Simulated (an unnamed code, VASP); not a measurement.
# HgS in two plane-wave programs, part 2 of 2

Aim: how closely do two programs agree when they are given the same cell, functional and k mesh?

VASP 6.6.1 and the unnamed code.

So far: The starting structure; the unnamed code: G0W0 gap, PBE.

### Step 3. VASP: G0W0 gap, PBE

Level of this step: G0W0 on PBE; plane waves and PAW (Hg_sv_GW, S_GW) (VASP).

The same cell, functional and mesh now go to VASP, with its own data sets and cutoff.

Lines of VASP's logs that name or quote its potential files are left out.

The run reads the wave functions of an earlier VASP run, which isn't shown here.

The input, INCAR:

```
SYSTEM = HgS
PREC = Accurate
ENCUT = 330
ISMEAR = 0
SIGMA = 0.01
LREAL = .FALSE.
GGA = PE
NBANDS = 384
ALGO = EVGW0
NELMGW = 1
ENCUTGW = 100
NOMEGA = 48
PRECFOCK = Fast
NBANDSGW = 48
LWAVE = .TRUE.
LCHARG = .FALSE.
```

The input, POSCAR:

```
HgS
1.0
    4.4307081365      0.0000000000      0.0000000000
   -2.2153540683      3.8371058030      0.0000000000
    0.0000000000      0.0000000000      9.7455910000
Hg S
3 3
Direct
    0.2415500000      0.0000000000      0.6666666700
    0.7584500000      0.7584500000      0.0000000000
    0.0000000000      0.2415500000      0.3333333300
    0.5434880000      0.0000000000      0.1666666700
    0.4565120000      0.4565120000      0.5000000000
    0.0000000000      0.5434880000      0.8333333300
```

The input, KPOINTS:

```
Automatic mesh
0
Gamma
6 6 2
0 0 0
```

The projector-augmented-wave data sets are Hg_sv_GW and S_GW (PBE family, release 64).

Command:

```
mpirun -np 8 vasp_std
```

Numbers of over 12 decimals in the logs are rounded to 6 here.

The log of the run:

```text
[banner, memory and clock lines left out]
running    8 mpi-ranks, on    1 nodes
 distrk:  each k-point on    8 cores,    1 groups
 distr:  one band on    1 cores,    8 groups

 POSCAR found type information on POSCAR HgS
 POSCAR found :  2 types and       6 ions
|                                                                             |
|           W    W    AA    RRRRR   N    N  II  N    N   GGGG   !!!           |
|           W    W   A  A   R    R  NN   N  II  NN   N  G    G  !!!           |
|           W    W  A    A  R    R  N N  N  II  N N  N  G       !!!           |
|           W WW W  AAAAAA  RRRRR   N  N N  II  N  N N  G  GGG   !            |
|           WW  WW  A    A  R   R   N   NN  II  N   NN  G    G                |
|           W    W  A    A  R    R  N    N  II  N    N   GGGG   !!!           |
|                                                                             |
|     For optimal performance we recommend to set                             |
|       NCORE = 2 up to number-of-cores-per-socket                            |
|     NCORE specifies how many cores store one orbital (NPAR=cpu/NCORE).      |
|     This setting can greatly improve the performance of VASP for DFT.       |
|     The default, NCORE=1 might be grossly inefficient on modern             |
|     multi-core architectures or massively parallel machines. Do your [...]  |
|     Unfortunately you need to use the default for GW and RPA                |
|     calculations (for HF NCORE is supported but not extensively tested      |
|     yet).                                                                   |
|                                                                             |

|                                                                             |
|           W    W    AA    RRRRR   N    N  II  N    N   GGGG   !!!           |
|           W    W   A  A   R    R  NN   N  II  NN   N  G    G  !!!           |
|           W    W  A    A  R    R  N N  N  II  N N  N  G       !!!           |
|           W WW W  AAAAAA  RRRRR   N  N N  II  N  N N  G  GGG   !            |
|           WW  WW  A    A  R   R   N   NN  II  N   NN  G    G                |
|           W    W  A    A  R    R  N    N  II  N    N   GGGG   !!!           |
|                                                                             |
|     The default for ENCUTGWSOFT is different in this version of VASP.       |
|     please manually set ENCUTGWSOFT =100 in the INCAR file.                 |
|                                                                             |

 LDA part: xc-table for (Slater+PW92), standard interpolation
 found WAVECAR, reading the header
 POSCAR, INCAR and KPOINTS ok, starting setup
 FFT: planning ... GRIDC
 FFT: planning ... GRID_SOFT
 FFT: planning ... GRID
 reading WAVECAR
 the WAVECAR file was read successfully
 initial charge from wavefunction

 The Fermi energy was updated, please check that it is located mid-gap
 values below the HOMO (VB) or above the LUMO (CB) will cause erroneous energies
 E-fermi :   3.1154

 calculate exact exchange contribution
 the WAVEDER file was read successfully
|                                                                             |
|           W    W    AA    RRRRR   N    N  II  N    N   GGGG   !!!           |
|           W    W   A  A   R    R  NN   N  II  NN   N  G    G  !!!           |
|           W    W  A    A  R    R  N N  N  II  N N  N  G       !!!           |
|           W WW W  AAAAAA  RRRRR   N  N N  II  N  N N  G  GGG   !            |
|           WW  WW  A    A  R   R   N   NN  II  N   NN  G    G                |
|           W    W  A    A  R    R  N    N  II  N    N   GGGG   !!!           |
|                                                                             |
|     Automatic setting of frequency mesh for GW failed. Frequency mesh       |
|     properly not suitable for determining QP energies. Consider             |
|     increasing number of kpoints.                                           |
|                                                                             |

energies w=
    0.000    0.000    1.624    0.000    3.242    0.000    4.848    0.000
    6.437    0.000    8.005    0.000    9.549    0.000   11.067    0.000
   12.558    0.000   14.023    0.000   15.462    0.000   16.878    0.000
   18.273    0.000   19.650    0.000   21.013    0.000   22.366    0.000
   23.714    0.000   25.060    0.000   26.412    0.000   27.772    0.000
   29.149    0.000   30.547    0.000   31.975    0.000   33.440    0.000
   34.949    0.000   36.514    0.000   38.145    0.000   39.855    0.000
   41.657    0.000   43.570    0.000   45.613    0.000   47.811    0.000
   50.193    0.000   52.796    0.000   55.663    0.000   58.850    0.000
   62.428    0.000   66.490    0.000   71.156    0.000   76.589    0.000
   83.009    0.000   90.731    0.000  100.210    0.000  112.133    0.000
  127.589    0.000  148.412    0.000  177.945    0.000  223.003    0.000
 responsefunction array rank=     400
 LDA part: xc-table for (Slater+PW92), standard interpolation

 allocating   6 responsefunctions rank=   400
 shmem allocating  48 responsefunctions rank=   400
 response function shared by NCSHMEM nodes    1
 Doing            6  frequencies on each core in blocks of           48
NQ=   1    0.0000    0.0000    0.0000,
|.........|.........|.........|.........|.........|.........|.........|.........
 performed       2453000 updates of chi_q(r,r)
[... 3 lines left out ...]
 performed       6602000 updates of chi_q(r,r)
 total number of BLAS operations       7867.96 Gflops
NQ=   3    0.3333   -0.0000    0.0000,
|.........|.........|.........|.........|.........|.........|.........|.........
 performed      10751000 updates of chi_q(r,r)
 total number of BLAS operations      12610.98 Gflops
NQ=   4    0.5000   -0.0000    0.0000,
|.........|.........|.........|.........|.........|.........|.........|.........
 performed      13868000 updates of chi_q(r,r)
 total number of BLAS operations      15951.49 Gflops
NQ=   5    0.1667    0.1667    0.0000,
|.........|.........|.........|.........|.........|.........|.........|.........
 performed      17501000 updates of chi_q(r,r)
 total number of BLAS operations      20126.57 Gflops
NQ=   6    0.3333    0.1667    0.0000,
|.........|.........|.........|.........|.........|.........|.........|.........
 performed      22092000 updates of chi_q(r,r)
 total number of BLAS operations      25264.75 Gflops
NQ=   7    0.3333    0.3333    0.0000,
|.........|.........|.........|.........|.........|.........|.........|.........
 performed      24766000 updates of chi_q(r,r)
 total number of BLAS operations      28037.98 Gflops
NQ=   8    0.0000    0.0000    0.5000,
|.........|.........|.........|.........|.........|.........|.........|.........
 performed      27219000 updates of chi_q(r,r)
 total number of BLAS operations      30993.00 Gflops
NQ=   9    0.1667   -0.0000    0.5000,
|.........|.........|.........|.........|.........|.........|.........|.........
 performed      31368000 updates of chi_q(r,r)
 total number of BLAS operations      35887.79 Gflops
NQ=  10    0.3333   -0.0000    0.5000,
|.........|.........|.........|.........|.........|.........|.........|.........
 performed      35517000 updates of chi_q(r,r)
 total number of BLAS operations      40530.95 Gflops
NQ=  11    0.5000   -0.0000    0.5000,
|.........|.........|.........|.........|.........|.........|.........|.........
 performed      38634000 updates of chi_q(r,r)
 total number of BLAS operations      43908.07 Gflops
NQ=  12    0.1667    0.1667    0.5000,
|.........|.........|.........|.........|.........|.........|.........|.........
 performed      42267000 updates of chi_q(r,r)
 total number of BLAS operations      48149.51 Gflops
NQ=  13    0.3333    0.1667    0.5000,
|.........|.........|.........|.........|.........|.........|.........|.........
 performed      46858000 updates of chi_q(r,r)
 total number of BLAS operations      53342.79 Gflops
NQ=  14    0.3333    0.3333    0.5000,
|.........|.........|.........|.........|.........|.........|.........|.........
 performed      49532000 updates of chi_q(r,r)
 total number of BLAS operations      56400.28 Gflops
 resolving degeneracies of screened two electron integrals

 calculate QP shifts <psi_nk| G(iteration)W_0 |psi_nk>: iteration 1
 writing wavefunctions
 entering main loop
```

Parts of OUTCAR (step 3):

```text
ion  position               nearest neighbor table
   1  0.242  0.000  0.667-   6 2.39   5 2.39
   2  0.758  0.758  0.000-   6 2.39   4 2.39
   3  0.000  0.242  0.333-   4 2.39   5 2.39
   4  0.543  0.000  0.167-   3 2.39   2 2.39
   5  0.457  0.457  0.500-   3 2.39   1 2.39
   6  0.000  0.543  0.833-   1 2.39   2 2.39

  LATTYP: Found a hexagonal cell.
 ALAT       =     4.4307081365
 C/A-ratio  =     2.1995560754

 Subroutine GETGRP returns: Found  6 space group operations
 (whereof  2 operations were pure point group operations)

The static configuration has the point symmetry C_2 .
 The point group associated with its full space group is D_3 .

 Found     14 irreducible k-points:

   k-points           NKPTS =     14   k-points in BZ     NKDIM =     72   number of bands    NBANDS=    384

   dimension x,y,z NGX =    28 NGY =   28 NGZ =   60
   dimension x,y,z NGXF=    56 NGYF=   56 NGZF=  120

   ENCUT  =  330.0 eV  24.25 Ry    4.92 a.u.   6.56  6.56 14.44*2*pi/ulx,y,z

   NELECT =      78.0000    total number of electrons

  energy-cutoff  :      330.00
  volume of cell :      165.69
      direct lattice vectors                 reciprocal lattice vectors
     4.430708136  0.000000000  0.000000000     0.225697557  0.130306545  0.000000000
    -2.215354068  3.837105803  0.000000000     0.000000000  0.260613090  0.000000000
     0.000000000  0.000000000  9.745591000     0.000000000  0.000000000  0.102610504

 k-points in reciprocal lattice and weights: Automatic mesh
   0.00000000  0.00000000  0.00000000       0.014
   0.16666667 -0.00000000  0.00000000       0.083
   0.33333333 -0.00000000  0.00000000       0.083
   0.50000000 -0.00000000  0.00000000       0.042
   0.16666667  0.16666667  0.00000000       0.083
   0.33333333  0.16666667  0.00000000       0.167
   0.33333333  0.33333333  0.00000000       0.028
   0.00000000  0.00000000  0.50000000       0.014
   0.16666667 -0.00000000  0.50000000       0.083
[...]
0.33333333  0.16666667  0.50000000       0.167
   0.33333333  0.33333333  0.50000000       0.028

 E-fermi :   3.1154

 QP shifts <psi_nk| G(iteration)W_0 |psi_nk>: iteration 1
 for sc-GW calculations column KS-energies equals QP-energies in previous step
 and V_xc(KS)=  KS-energies - (<T + V_ion + V_H > + <T+V_H+V_ion>^1  + <V_x>^1)
 k-point   1 :       0.0000    0.0000    0.0000
  band No.  KS-energies  QP-energies   sigma(KS)   V_xc(KS)     V^pw_x(r,r')   Z            occupation Imag(sigma)
    ...
     36       1.0724       0.2432     -14.2025     -13.1506     -15.9682       0.7882       2.0000       0.5328
     37       2.1716       1.2778     -14.7812     -13.6400     -16.9211       0.7832       2.0000       0.5818
     38       2.2613       1.4094     -15.1810     -14.0959     -17.2109       0.7851       2.0000       0.5457
     39       2.2613       1.4094     -15.1810     -14.0959     -17.2109       0.7851       2.0000       0.5457
     40       3.9578       4.6031     -13.4817     -14.2800     -11.1634       0.8083       0.0000      -0.3207
     41       5.7282       6.4402     -10.8017     -11.6691      -7.6423       0.8207       0.0000      -0.4695
     42       5.7282       6.4402     -10.8017     -11.6691      -7.6423       0.8207       0.0000      -0.4695
     43       6.9639       7.8650     -10.5073     -11.5988      -6.8776       0.8255       0.0000      -0.5519
    ...

 k-point   2 :       0.1667   -0.0000    0.0000
  band No.  KS-energies  QP-energies   sigma(KS)   V_xc(KS)     V^pw_x(r,r')   Z            occupation Imag(sigma)
    ...
     36       1.2274       0.4016     -14.7658     -13.7216     -16.4600       0.7909       2.0000       0.5032
     37       1.7874       0.8566     -14.6254     -13.4459     -16.6918       0.7891       2.0000       0.5769
     38       2.0134       1.1128     -14.9142     -13.7688     -17.0112       0.7863       2.0000       0.5710
     39       2.2080       1.3396     -14.9648     -13.8595     -16.9843       0.7857       2.0000       0.5528
     40       4.3221       5.0191     -12.7138     -13.5741     -10.0665       0.8102       0.0000      -0.3610
     41       5.8257       6.7957     -12.2073     -13.4026      -8.8880       0.8115       0.0000      -0.5030
     42       6.0626       7.0018     -12.0124     -13.1680      -8.6648       0.8128       0.0000      -0.5160
     43       6.6042       7.2243      -9.0844      -9.8296      -5.7144       0.8322       0.0000      -0.4893
    ...

 k-point   3 :       0.3333   -0.0000    0.0000
  band No.  KS-energies  QP-energies   sigma(KS)   V_xc(KS)     V^pw_x(r,r')   Z            occupation Imag(sigma)
    ...
     36       0.8615      -0.0177     -14.0967     -12.9837     -15.9361       0.7899       2.0000       0.5599
     37       1.4333       0.4927     -14.6012     -13.4133     -16.6036       0.7918       2.0000       0.5704
     38       1.8246       0.9126     -14.9489     -13.7919     -17.0312       0.7882       2.0000       0.5686
     39       2.0203       1.1188     -14.8621     -13.7183     -16.8772       0.7882       2.0000       0.5598
     40       4.9177       5.7159     -11.9137     -12.8962      -8.9460       0.8124       0.0000      -0.4192
     41       5.3151       6.1484     -11.9227     -12.9465      -8.7669       0.8140       0.0000      -0.4463
     42       5.8864       6.8082     -11.7331     -12.8630      -8.3949       0.8158       0.0000      -0.4930
     43       6.0953       6.6278      -8.9414      -9.5819      -5.7281       0.8313       0.0000      -0.4668
    ...

 k-point   4 :       0.5000   -0.0000    0.0000
  band No.  KS-energies  QP-energies   sigma(KS)   V_xc(KS)     V^pw_x(r,r')   Z            occupation Imag(sigma)
    ...
     36       0.7242      -0.1770     -13.8606     -12.7198     -15.7363       0.7900       2.0000       0.5797
     37       1.5471       0.6362     -14.9160     -13.7635     -16.9146       0.7904       2.0000       0.5519
     38       1.7639       0.8536     -15.0116     -13.8580     -17.0827       0.7891       2.0000       0.5639
     39       1.8893       0.9696     -14.8375     -13.6718     -16.8742       0.7890       2.0000       0.5661
     40       4.5506       5.2255     -10.7473     -11.5702      -7.7987       0.8200       0.0000      -0.3984
     41       5.4116       6.3025     -12.2969     -13.3927      -9.1296       0.8131       0.0000      -0.4497
     42       5.5797       6.3831     -11.1879     -12.1692      -7.9617       0.8186       0.0000      -0.4632
     43       5.8625       6.3753      -8.9011      -9.5171      -5.7304       0.8325       0.0000      -0.4542
    ...

[... 4 further parts left out ...]
```

### Step 4. Comparison

Known differences besides the potentials themselves: the two programs' PAW sets differ in cores and partial waves; the cutoff is 420 eV in the unnamed code and 330 eV in VASP; VASP leaves aspherical gradient terms in its spheres out (LASPH is not set), the unnamed code keeps them; the unnamed code integrates over frequency by contour deformation, VASP on a grid of NOMEGA points. Total energies have different zeros and are not compared.

Compared:

```csv
quantity,unnamed code,VASP,difference
G0W0 gap on the mesh (eV),2.66,3.19,-0.53
PBE gap under it (eV),1.70,1.68,+0.01
```

VASP's log warns that its frequency grid doesn't suit quasiparticle energies on this mesh.

### Step 5. What the set-up changes

Further runs change the set-up of one program: the unnamed code's method, potentials or start, or VASP's data sets, cutoff or form of LDA. The table gives the unnamed code less VASP for each quantity, since a change that brings one quantity closer may part another.

```csv
run,G0W0 gap on the mesh (eV),PBE gap under it (eV)
as above,-0.53,0.012
The unnamed code's larger PAW set (cutoff 1000 eV),-0.52,0.019
norm-conserving potentials (cutoff 898 eV),-0.54,0.0059
```

Wall times of the further runs, in the table's order: the unnamed code 21 min and the unnamed code 18 min, on 4 threads of Arm Neoverse V2, shared host.

### Step 6. What came out

```yaml
difference_in_g0w0_gap_on_the_mesh_g0w0_gap_pbe: -0.53 eV
```

The difference in G0W0 gap on the mesh is -0.53 eV (G0W0 gap, PBE), beyond the 0.15 eV picked in this series as the mark of a large difference. G0W0 gap, PBE, the unnamed code's larger PAW set (cutoff 1000 eV): the difference in PBE gap under it goes from 0.012 to 0.019 eV. G0W0 gap, PBE, norm-conserving potentials (cutoff 898 eV): the difference in PBE gap under it goes from 0.012 to 0.0059 eV. Such differences can come from data sets, numerical settings and the points named under the comparisons, not from the functional's error against experiment.

### A fault in the set-up: too few frequencies

The log of VASP's run of step 3 flags a fault:

```text
 -----------------------------------------------------------------------------
|                                                                             |
|           W    W    AA    RRRRR   N    N  II  N    N   GGGG   !!!           |
|           W    W   A  A   R    R  NN   N  II  NN   N  G    G  !!!           |
|           W    W  A    A  R    R  N N  N  II  N N  N  G       !!!           |
|           W WW W  AAAAAA  RRRRR   N  N N  II  N  N N  G  GGG   !            |
|           WW  WW  A    A  R   R   N   NN  II  N   NN  G    G                |
|           W    W  A    A  R    R  N    N  II  N    N   GGGG   !!!           |
|                                                                             |
|     Automatic setting of frequency mesh for GW failed. Frequency mesh       |
|     properly not suitable for determining QP energies. Consider             |
|     increasing number of kpoints.                                           |
|                                                                             |
 -----------------------------------------------------------------------------
```

With NOMEGA = 48 and the range left to VASP, the grid reaches 223 eV, and near 10 eV its points lie 1.52 eV apart. Its first step, 1.62 eV, is too large beside a starting gap of 1.68 eV. The warning suggests more k points, but the grid itself can be refined on the same mesh. A coarse grid also brings a wide broadening, because the default CSHIFT goes as OMEGAMAX/NOMEGA, and that shifts the quasiparticle levels.

The cure is more frequencies, with the end of the grid's dense part (OMEGAMAX) set by hand. CSHIFT is fixed as well, or the broadening would change with every grid. After a fresh ground state and empty bands, the GW step runs with these changes:

```diff
-NOMEGA = 48
+NOMEGA = 384
+MAXMEM = 1400
+OMEGAMAX = 30
+CSHIFT = 0.2
```

MAXMEM only caps each rank's memory. Started by `mpirun -np 32 vasp_std`, it gives these band edges in OUTCAR:

```text
 k-point   8 :       0.0000    0.0000    0.5000
  band No.  KS-energies  QP-energies   sigma(KS)   V_xc(KS)     V^pw_x(r,r')   Z            occupation Imag(sigma)
    ...
     39       2.2731       1.7358     -14.9131     -14.1745     -17.3195       0.7275       2.0000       0.0460
    ...
 k-point   1 :       0.0000    0.0000    0.0000
  band No.  KS-energies  QP-energies   sigma(KS)   V_xc(KS)     V^pw_x(r,r')   Z            occupation Imag(sigma)
    ...
     40       3.9578       4.3817     -13.7288     -14.2800     -11.1634       0.7691       0.0000      -0.0314
```

The series that tests it:

| run | NOMEGA | OMEGAMAX (eV) | CSHIFT (eV) | spacing near 10 eV (eV) | grid warning | gap (eV) |
| --- | --- | --- | --- | --- | --- | --- |
| first run | 48 | default | default | 1.52 | yes | 3.191 |
| the same again | 48 | default | default | 1.52 | yes | 3.191 |
| test | 192 | 30 | 0.4 | 0.30 | no | 2.659 |
| test | 192 | 30 | 0.2 | 0.30 | no | 2.644 |
| rerun | 384 | 30 | 0.2 | 0.15 | no | 2.646 |

Doubling the grid from 192 to 384 points moves the gap by 2 meV, and the warning is gone. Halving the broadening from 0.4 to 0.2 eV moves it by 15 meV. So the frequency integration is now good to about 0.02 eV. The first run was on 8 MPI ranks of AMD EPYC 7R43 (Zen 3), shared host. The new runs used another build of VASP 6.6.1, on 32 MPI ranks of AMD EPYC (Zen 4) in a virtual machine, shared host.

The quasiparticle gap on this mesh is 2.65 eV, not 3.19 eV: the first grid put it 0.54 eV (21 %) too high. The GW correction to the starting gap is +0.96 eV in place of +1.51 eV. The smallest direct gap goes from 3.19 to 2.65 eV. Anything else that rests on VASP's first quasiparticle levels still carries the first grid's error. Convergence in the bands, the response cutoff and the k mesh is a separate matter, which this test doesn't settle.

Beside the unnamed code, whose run is unchanged:

| quantity (eV) | unnamed code | VASP, first | VASP, rerun | difference, first | difference, rerun |
| --- | --- | --- | --- | --- | --- |
| G0W0 gap | 2.66 | 3.19 | 2.65 | -0.53 | +0.02 |

The two programs' G0W0 gaps were 0.53 eV apart, and now are 0.02 eV apart. Most of the first difference came from VASP's frequency grid.

[Lines on the potential files, build, host, timing and source positions are cut from VASP's logs without a mark.]

[Logs are printed without paths, hosts, clocks, repeated set-up lines and the standing remarks that a program may print on its own settings, such as how far it seeks lower states.]

[Hosts, paths, dates, database ids (printed as entryN), source tags and the programs' standing remarks are cut or masked in the printed files.]
